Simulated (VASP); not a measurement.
# BP: dielectric tensor with r2SCAN

The system is BP.

```
CELL_PARAMETERS angstrom
0.00000 2.26832 2.17758
2.26832 0.00000 2.17758
2.26832 2.26832 0.00000
ATOMIC_POSITIONS crystal
B 0.00000 0.00000 0.00000
P 0.25000 0.25000 0.25000
```

This cell differs from its parent crystal: uniaxial z strain -4.0%.

| Property | Result |
| --- | --- |
| Program | VASP 6.6.1 |
| Task | dielectric tensor |
| Functional | r2SCAN |
| Potentials or basis | VASP PAW PBE potentials, release 64 (B, P) |
| Cutoff | 520 eV |
| k mesh | 8 × 8 × 8 |
| Occupations | gaussian, width 0.01 eV |
| Spin | no spin polarisation |
| Dipole correction | no |
| Further INCAR settings | ALGO = Normal; EDIFF = 1e-08 |

| Quantity | Value |
| --- | --- |
| Band gap on the k mesh | 0.77 eV (least direct gap 3.27 eV) |
| Electronic dielectric tensor (diagonal) | 8.84, 8.84, 8.29 |
| Born charges (mean of the diagonal) | B -0.57; P +0.57 e |

Levels at points of the mesh, in eV from the valence-band top:
```tsv
k point	band 2	band 3	band 4	band 5	band 6	band 7
(0.00, 0.00, 0.00)	-0.41	-0.41	0.00	3.27	3.52	3.52
(0.50, 0.00, 0.00)	-10.09	-2.47	-1.92	3.89	4.56	5.25
(0.50, 0.50, 0.00)	-9.36	-5.08	-5.08	0.86	1.18	13.16
(0.50, 0.00, 0.50)	-9.76	-4.66	-4.57	1.35	1.81	12.66
```

Electronic dielectric tensor:
```
8.84 0.00 0.00
0.00 8.84 0.00
0.00 0.00 8.29
```

Born effective charge tensors (e):
atom 1, B
```
-0.56  0.00  0.00
 0.00 -0.56  0.00
 0.00  0.00 -0.60
```
atom 2, P
```
0.56 0.00 0.00
0.00 0.56 0.00
0.00 0.00 0.60
```

Dipole moments of the cell (e·Å, modulo the quantum; the electronic one includes what the last applied field induces): ionic 5.671, 5.671, 5.444; electronic 0.001, 0.001, 0.010

It took 12 min on 1 thread of Intel(R) Xeon(R) Platinum 8488C (Sapphire Rapids), on a shared host, peak memory 0.31 GiB.

Caveat: the cell differs from its parent crystal (uniaxial z strain -4.0%); semilocal functionals underestimate gaps, and a narrow one can read as zero. A k mesh can miss the band edges.

A second look at the settings:

There is a warning in the output of the VASP run above:

```
One or more components of EFIELD_PEAD are too large for comfort. In
all probability, you are too near to the onset of Zener tunneling.
Possible SOLUTIONS:
) Choose a smaller electric field.
) Use a less dense grid of k-points.
```

The finite field is too strong for this gap and k mesh. Near the onset of Zener tunnelling the polarised state is no longer stable, and the response needn't be linear. A weaker field also needs a tight EDIFF, as the signal shrinks with it.

The run was repeated with this line in the INCAR, and nothing else changed:

```
EFIELD_PEAD = 0.002 0.002 0.002
```

The warning no longer appears.

|  | first run | second run |
| --- | --- | --- |
| electronic dielectric constant, mean of the diagonal | 8.66 | 8.61 |

Here the values hardly move, which could only be known by checking.

Both runs used VASP 6.6.1, the later one in a build with local bug fixes. The second took 8.2 min on one core of an Intel Xeon 6975P-C, on a shared host.

The run was launched with:

```sh
cat potpaw_PBE.64/B/POTCAR potpaw_PBE.64/P/POTCAR > POTCAR
mpirun -np 1 vasp_std > vasp.out
```
